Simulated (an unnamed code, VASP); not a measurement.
# HfO2 in two plane-wave programs, part 2 of 3

One calculation is typed for both programs; each brings its own data sets. How far apart do they land? The cell is taken from a series of runs on this material, whose earlier steps may have relaxed, scaled, displaced or heated it; both programs get it as it stands.

VASP 6.6.1 and the unnamed code.

So far: Set-up; the unnamed code: zone-centre phonons, LDA.

## Step 3: VASP: zone-centre phonons, LDA

Level of this step: LDA; plane waves and PAW (Hf_pv, O) (VASP).

The same cell, functional (in two slightly different forms) and mesh now go to VASP, with its own data sets.

Lines of VASP's logs that name or quote its potential files are left out.

INCAR

```
SYSTEM = HfO2
PREC = Accurate
ENCUT = 600
EDIFF = 1E-08
NELM = 120
ISMEAR = 0
SIGMA = 0.01
LREAL = .FALSE.
ALGO = Normal
GGA = CA
NBANDS = 17
LASPH = .TRUE.
LORBIT = 11
LWAVE = .FALSE.
LCHARG = .FALSE.
ISIF = 2
LDIPOL = .TRUE.
IDIPOL = 3
DIPOL = 0.5 0.5 0.353
LVHAR = .TRUE.
IBRION = 8
LEPSILON = .TRUE.
GGA_COMPAT = .FALSE.
EFERMI = MIDGAP
NELMDL = -8
KPAR = 2
```

POSCAR

```
HfO2
1.0
    3.1956789448      0.0000000000      0.0000000000
   -1.5978394724      2.7675391486      0.0000000000
    0.0000000000      0.0000000000     28.3080000000
Hf O
1 2
Direct
    0.0000000000      0.0000000000      0.3532570298
    0.3333333333      0.6666666667      0.3869696237
    0.6666666667      0.3333333333      0.3195444359
```

KPOINTS

```
Automatic mesh
0
Gamma
9 9 1
0 0 0
```

The projector-augmented-wave data sets are Hf_pv and O (LDA family, release 64).

Started as:

```bash
> mpirun -np 2 vasp_std
```

Log:

```text
[banner, memory and clock lines left out]
running    2 mpi-ranks, on    1 nodes
 distrk:  each k-point on    1 cores,    2 groups
 distr:  one band on    1 cores,    1 groups

 POSCAR found type information on POSCAR HfO
 POSCAR found :  2 types and       3 ions
 LDA part: xc-table for (Slater(with rela. corr.)+CA(PZ))
 , standard interpolation
 POSCAR, INCAR and KPOINTS ok, starting setup
 FFT: planning ... GRIDC
 FFT: planning ... GRID_SOFT
 FFT: planning ... GRID
 WAVECAR not read
 entering main loop
       N       E                     dE             d eps       ncg     rms          rms(c)
DAV:   1     0.155497715694E+03    0.15550E+03   -0.10709E+04   504   0.106E+03
DAV:   2    -0.150991586407E+02   -0.17060E+03   -0.16253E+03   559   0.226E+02
DAV:   3    -0.372474041356E+02   -0.22148E+02   -0.22087E+02   509   0.859E+01
DAV:   4    -0.375721440138E+02   -0.32474E+00   -0.32415E+00   567   0.121E+01
DAV:   5    -0.375765004530E+02   -0.43564E-02   -0.43532E-02   568   0.133E+00
DAV:   6    -0.375766117290E+02   -0.11128E-03   -0.11126E-03   575   0.205E-01
DAV:   7    -0.375766154463E+02   -0.37173E-05   -0.37169E-05   568   0.351E-02
DAV:   8    -0.375766155884E+02   -0.14207E-06   -0.14201E-06   583   0.696E-03    0.628E+01
DAV:   9    -0.325165013778E+02    0.50601E+01   -0.28936E+01   448   0.345E+01    0.523E+01
DAV:  10    -0.323500359513E+02    0.16647E+00   -0.30237E+00   491   0.128E+01    0.147E+01
DAV:  11    -0.322216086847E+02    0.12843E+00   -0.80251E-01   600   0.528E+00    0.174E+00
DAV:  12    -0.322147806839E+02    0.68280E-02   -0.33533E-02   557   0.136E+00    0.184E+00
DAV:  13    -0.322143986001E+02    0.38208E-03   -0.30646E-03   591   0.388E-01    0.583E-01
DAV:  14    -0.322145694877E+02   -0.17089E-03   -0.67072E-04   526   0.184E-01    0.274E-01
[...]
DAV:  23    -0.322160817760E+02   -0.16229E-04   -0.52772E-07   482   0.221E-03    0.797E-04
DAV:  24    -0.322160845410E+02   -0.27649E-05   -0.62124E-08   540   0.725E-04    0.250E-04
DAV:  25    -0.322160863526E+02   -0.18117E-05   -0.71075E-09   467   0.365E-04    0.135E-04
DAV:  26    -0.322160866599E+02   -0.30730E-06   -0.46539E-10   428   0.144E-04    0.436E-04
DAV:  27    -0.322160869001E+02   -0.24015E-06   -0.14167E-09   345   0.165E-04    0.123E-04
DAV:  28    -0.322160869203E+02   -0.20280E-07    0.14584E-10   433   0.559E-05    0.110E-04
DAV:  29    -0.322160869305E+02   -0.10139E-07    0.16729E-10   345   0.403E-05    0.692E-06
DAV:  30    -0.322160869349E+02   -0.44010E-08    0.21389E-10   413   0.188E-05
   1 F= -.32216087E+02 E0= -.32216087E+02  d E =0.000000E+00
 Linear response reoptimize wavefunctions to high precision
DAV:   1    -0.322160869374E+02   -0.25634E-08    0.21192E-10   407   0.182E-05
DAV:   2    -0.322160869376E+02   -0.13461E-09    0.20905E-10   413   0.328E-06
DAV:   3    -0.322160869376E+02   -0.41837E-10    0.22681E-10   355   0.136E-06
 Linear response G [H, r] |phi>, progress :
  Direction:   1
       N       E                     dE             d eps       ncg     rms
RMM:   1    -0.947271539545E+02   -0.94727E+02    0.75118E+02   601   0.190E+02
RMM:   2    -0.883775329255E+02    0.63496E+01   -0.25776E+01   712   0.333E+01
RMM:   3    -0.884970829196E+02   -0.11955E+00   -0.11092E+00   809   0.506E+00
RMM:   4    -0.885072648341E+02   -0.10182E-01   -0.74062E-02   876   0.134E+00
RMM:   5    -0.885074900433E+02   -0.22521E-03   -0.62112E-03   836   0.294E-01
RMM:   6    -0.885075451605E+02   -0.55117E-04   -0.45093E-04   881   0.829E-02
RMM:   7    -0.885075495779E+02   -0.44174E-05   -0.48449E-05   861   0.218E-02
RMM:   8    -0.885075499008E+02   -0.32294E-06   -0.81395E-06   879   0.670E-03
RMM:   9    -0.885075497313E+02    0.16955E-06   -0.11253E-04   843   0.317E-03
RMM:  10    -0.885075498035E+02   -0.72222E-07   -0.56170E-05   781   0.235E-03
RMM:  11    -0.885075492790E+02    0.52446E-06   -0.19421E-04   715   0.216E-03
RMM:  12    -0.885075494146E+02   -0.13556E-06   -0.36754E-04   657   0.208E-03
RMM:  13    -0.885075493956E+02    0.18981E-07   -0.37980E-04   611   0.209E-03
RMM:  14    -0.885075494026E+02   -0.70164E-08   -0.37816E-04   590   0.210E-03
 Linear response G [H, r] |phi>, progress :
  Direction:   2
[...]
RMM:  18    -0.675601818627E-01   -0.79086E-05   -0.80004E-06   743   0.594E-04    0.201E-04
RMM:  19    -0.675647979825E-01   -0.46161E-05   -0.25896E-06   741   0.494E-04    0.805E-05
RMM:  20    -0.675655937375E-01   -0.79575E-06    0.11259E-06   713   0.246E-04    0.303E-05
RMM:  21    -0.675659684758E-01   -0.37474E-06    0.26154E-06   602   0.134E-04    0.284E-05
RMM:  22    -0.675659241923E-01    0.44283E-07    0.15741E-06   490   0.727E-05    0.128E-05
RMM:  23    -0.675656130222E-01    0.31117E-06   -0.14433E-07   502   0.897E-05    0.202E-05
RMM:  24    -0.675653903176E-01    0.22270E-06    0.39331E-07   344   0.501E-05    0.159E-05
RMM:  25    -0.675651628881E-01    0.22743E-06    0.65554E-07   322   0.565E-05    0.961E-06
 change of polarisation eV/A/(eV/A) component  3 :     0.013     0.001     0.143
 dielectric tensor                  component  3 :     0.009     0.001     1.103
 Linear response DOF=           4
 Linear response progress:
  Degree of freedom:   1/  4
       N       E                     dE             d eps       ncg     rms          rms(c)
[...]
first order change of Fermi-energy   0.28958E-03
 force on displaced ion       1 direction 1 :  -8.716   0.000   0.000
 Born effective charge ion    1 direction 1 :   6.100   0.000   0.000
 Linear response progress:
  Degree of freedom:   2/  4
       N       E                     dE             d eps       ncg     rms          rms(c)
RMM:   1    -0.300677584776E+00   -0.30068E+00    0.19077E+00   549   0.888E+00
RMM:   2    -0.294037251405E+00    0.66403E-02   -0.30603E-02   689   0.120E+00    0.269E-01
RMM:   3    -0.286708969070E+00    0.73283E-02   -0.14329E-02   731   0.539E-01    0.261E-01
RMM:   4    -0.285337013055E+00    0.13720E-02   -0.17361E-03   812   0.251E-01    0.214E-01
RMM:   5    -0.284692097707E+00    0.64492E-03   -0.58541E-04   827   0.117E-01    0.182E-01
RMM:   6    -0.284477446913E+00    0.21465E-03   -0.15971E-03   813   0.192E-01    0.384E-02
RMM:   7    -0.284597108581E+00   -0.11966E-03   -0.35073E-04   813   0.914E-02    0.184E-02
RMM:   8    -0.284877392601E+00   -0.28028E-03   -0.83121E-05   871   0.361E-02    0.783E-03
RMM:   9    -0.285011102134E+00   -0.13371E-03   -0.18691E-05   809   0.158E-02    0.342E-03
RMM:  10    -0.285174691048E+00   -0.16359E-03   -0.51931E-05   759   0.154E-02    0.474E-03
RMM:  11    -0.285169356735E+00    0.53343E-05   -0.22296E-05   883   0.480E-03    0.138E-03
RMM:  12    -0.285193262277E+00   -0.23906E-04   -0.16786E-05   814   0.450E-03    0.128E-03
RMM:  13    -0.285194556034E+00   -0.12938E-05   -0.13952E-05   792   0.265E-03    0.116E-03
RMM:  14    -0.285188378596E+00    0.61774E-05   -0.58929E-06   806   0.119E-03    0.434E-04
RMM:  15    -0.285182036803E+00    0.63418E-05   -0.20383E-07   802   0.970E-04    0.317E-04
RMM:  16    -0.285171907010E+00    0.10130E-04    0.14432E-06   787   0.612E-04    0.215E-04
RMM:  17    -0.285169645353E+00    0.22617E-05    0.56253E-07   812   0.225E-04    0.113E-04
RMM:  18    -0.285166675595E+00    0.29698E-05    0.62726E-09   795   0.270E-04    0.527E-05
RMM:  19    -0.285166483666E+00    0.19193E-06    0.76005E-09   807   0.104E-04    0.190E-05
RMM:  20    -0.285166189840E+00    0.29383E-06   -0.65492E-09   809   0.120E-04    0.935E-06
RMM:  21    -0.285166195989E+00   -0.61489E-08   -0.74727E-08   803   0.675E-05    0.439E-06
 first order change of Fermi-energy   0.19353E+00
 force on displaced ion       1 direction 3 :  -0.000   0.000 -35.044
 Born effective charge ion    1 direction 3 :   0.000   0.000   1.941
 Linear response progress:
  Degree of freedom:   3/  4
       N       E                     dE             d eps       ncg     rms          rms(c)
RMM:   1    -0.357774836984E+00   -0.35777E+00    0.31013E-01  3283   0.389E+00
RMM:   2    -0.353868724826E+00    0.39061E-02   -0.91778E-03  2364   0.628E-01    0.976E-01
RMM:   3    -0.354965441331E+00   -0.10967E-02   -0.97322E-04  2250   0.198E-01    0.572E-01
RMM:   4    -0.357011358392E+00   -0.20459E-02   -0.84974E-04  2226   0.194E-01    0.411E-02
RMM:   5    -0.356775277652E+00    0.23608E-03   -0.45582E-05  2406   0.395E-02    0.338E-02
RMM:   6    -0.356689584872E+00    0.85693E-04   -0.34265E-06  2506   0.118E-02    0.296E-02
RMM:   7    -0.356663095082E+00    0.26490E-04   -0.43109E-07  2336   0.437E-03    0.964E-03
RMM:   8    -0.356645534528E+00    0.17561E-04   -0.12751E-07  2355   0.212E-03    0.884E-04
RMM:   9    -0.356650144011E+00   -0.46095E-05    0.85889E-09  2679   0.819E-04    0.101E-03
RMM:  10    -0.356649887470E+00    0.25654E-06    0.16083E-07  2680   0.263E-04    0.285E-04
RMM:  11    -0.356648978842E+00    0.90863E-06   -0.50597E-08  2576   0.150E-04    0.127E-04
RMM:  12    -0.356649003998E+00   -0.25157E-07   -0.56118E-08  2733   0.828E-05    0.385E-05
RMM:  13    -0.356648977459E+00    0.26539E-07    0.11660E-08  2698   0.536E-05    0.101E-05
RMM:  14    -0.356648982207E+00   -0.47475E-08   -0.65871E-08  2526   0.475E-05    0.361E-06
 first order change of Fermi-energy   0.25728E-04
 force on displaced ion       2 direction 1 : -10.667   0.003   0.003
 Born effective charge ion    2 direction 1 :  -3.050  -0.000  -0.000
 Linear response progress:
  Degree of freedom:   4/  4
       N       E                     dE             d eps       ncg     rms          rms(c)
RMM:   1    -0.391625550515E+00   -0.39163E+00    0.27880E-01   998   0.390E+00
RMM:   2    -0.378231526230E+00    0.13394E-01   -0.99517E-03   714   0.686E-01    0.855E-01
RMM:   3    -0.378669682834E+00   -0.43816E-03   -0.41999E-03   696   0.338E-01    0.518E-01
RMM:   4    -0.379798527442E+00   -0.11288E-02   -0.21923E-03   727   0.259E-01    0.131E-01
RMM:   5    -0.379694724473E+00    0.10380E-03   -0.61207E-04   685   0.132E-01    0.422E-02
RMM:   6    -0.379534546995E+00    0.16018E-03   -0.24424E-05   722   0.264E-02    0.228E-02
RMM:   7    -0.379510799235E+00    0.23748E-04   -0.15619E-06   736   0.813E-03    0.929E-03
RMM:   8    -0.379510802380E+00   -0.31446E-08   -0.13947E-06   701   0.565E-03    0.228E-03
RMM:   9    -0.379521500795E+00   -0.10698E-04   -0.37690E-07   741   0.257E-03    0.893E-04
RMM:  10    -0.379528761212E+00   -0.72604E-05   -0.61099E-07   727   0.258E-03    0.124E-03
RMM:  11    -0.379528946180E+00   -0.18497E-06   -0.13688E-07   762   0.110E-03    0.675E-04
RMM:  12    -0.379524763846E+00    0.41823E-05   -0.55181E-07   782   0.206E-03    0.818E-04
RMM:  13    -0.379522810763E+00    0.19531E-05   -0.11184E-06   773   0.791E-04    0.651E-04
RMM:  14    -0.379519890253E+00    0.29205E-05   -0.11750E-06   794   0.499E-04    0.467E-04
[...]
RMM:  19    -0.379515938820E+00    0.53394E-07   -0.30699E-07   778   0.107E-04    0.140E-05
RMM:  20    -0.379515933965E+00    0.48552E-08   -0.13452E-07   783   0.110E-04    0.128E-05
RMM:  21    -0.379515973011E+00   -0.39046E-07   -0.14597E-07   768   0.109E-04    0.106E-05
RMM:  22    -0.379516024019E+00   -0.51008E-07   -0.68055E-08   745   0.889E-05    0.664E-06
RMM:  23    -0.379516065772E+00   -0.41754E-07   -0.72852E-08   737   0.854E-05    0.115E-06
RMM:  24    -0.379516085239E+00   -0.19467E-07   -0.81738E-09   686   0.816E-05    0.608E-07
RMM:  25    -0.379516098409E+00   -0.13170E-07   -0.73996E-08   691   0.812E-05    0.395E-07
RMM:  26    -0.379516104213E+00   -0.58035E-08   -0.23632E-08   609   0.806E-05    0.611E-07
 first order change of Fermi-energy  -0.30295E+01
 force on displaced ion       2 direction 3 :   0.000  -0.000 -15.013
 Born effective charge ion    2 direction 3 :   0.000   0.000   0.166
 Born effective charges drift removed
 Linear response finished
```

## Rerun: the dipole correction in a response run

The input of VASP's phonon run in step 3 combines linear response (IBRION = 8) with the dipole correction (LDIPOL). VASP doesn't warn of that, but in this version the combination can spoil the modes that move atoms along the normal. The modes show it: a free slab can be moved in any direction at no cost, so three of them must be zero, yet only two lie within 10 cm⁻¹ of zero.

The rerun leaves the dipole correction out. Changes to INCAR:

```diff
-LDIPOL = .TRUE.
-IDIPOL = 3
-DIPOL = 0.5 0.5 0.353
-LVHAR = .TRUE.
-KPAR = 2
+KPAR = 4
```

KPAR shares the k points among the ranks. The runs of the test:

| run | LDIPOL | ε∞ zz | Born charge xx of the first Hf (e) | Born charge xx of the first O (e) |
| --- | --- | --- | --- | --- |
| first run | on | 1.103 | 6.100 | -3.050 |
| rerun | off | 1.115 | 6.100 | -3.050 |
| finite displacements | on | none | none | none |

The modes in cm⁻¹, with imaginary ones negative and each column sorted, so that a row need not be the same vibration throughout:

| no. | first run | rerun | finite displacements |
| --- | --- | --- | --- |
| 1 | -44.0 | -0.1 | 0.0 |
| 2 | 0.0 | 0.0 | 0.0 |
| 3 | 0.0 | 0.0 | 0.0 |
| 4 | 295.4 | 295.4 | 295.7 |
| 5 | 295.4 | 295.4 | 295.7 |
| 6 | 499.3 | 537.2 | 536.9 |
| 7 | 537.2 | 537.2 | 536.9 |
| 8 | 537.2 | 537.4 | 543.5 |
| 9 | 562.4 | 561.2 | 561.3 |

Finite displacements (IBRION = 6) are an independent check, and do work with the dipole correction. Row by row, the rerun and that check differ by at most 6.2 cm⁻¹. Differences are taken before rounding. The first run was on 2 MPI ranks of Intel Xeon Platinum 8375C at 2.90GHz (Ice Lake), shared host. The new runs used another build of VASP 6.6.1, on 4 MPI ranks of AMD EPYC (Zen 5) in a virtual machine, shared host.

Row by row, the first run and the rerun differ most at no. 1 (-44.0 against -0.1 cm⁻¹) and no. 6 (499.3 against 537.2 cm⁻¹). These values supersede the first ones. Other numbers and conclusions above still rest on the first settings, and may be off too.

(Continued in part 3 of 3.)

[Lines on the potential files, build, host, timing and source positions are cut from VASP's logs without a mark.]

[Logs are printed without paths, hosts, clocks, repeated set-up lines and the standing remarks that a program may print on its own settings, such as how far it seeks lower states.]

[Hosts, paths, dates, database ids (printed as entryN), source tags and the programs' standing remarks are cut or masked in the printed files.]

[VASP runs that did not converge can be left out without a line of their own.]
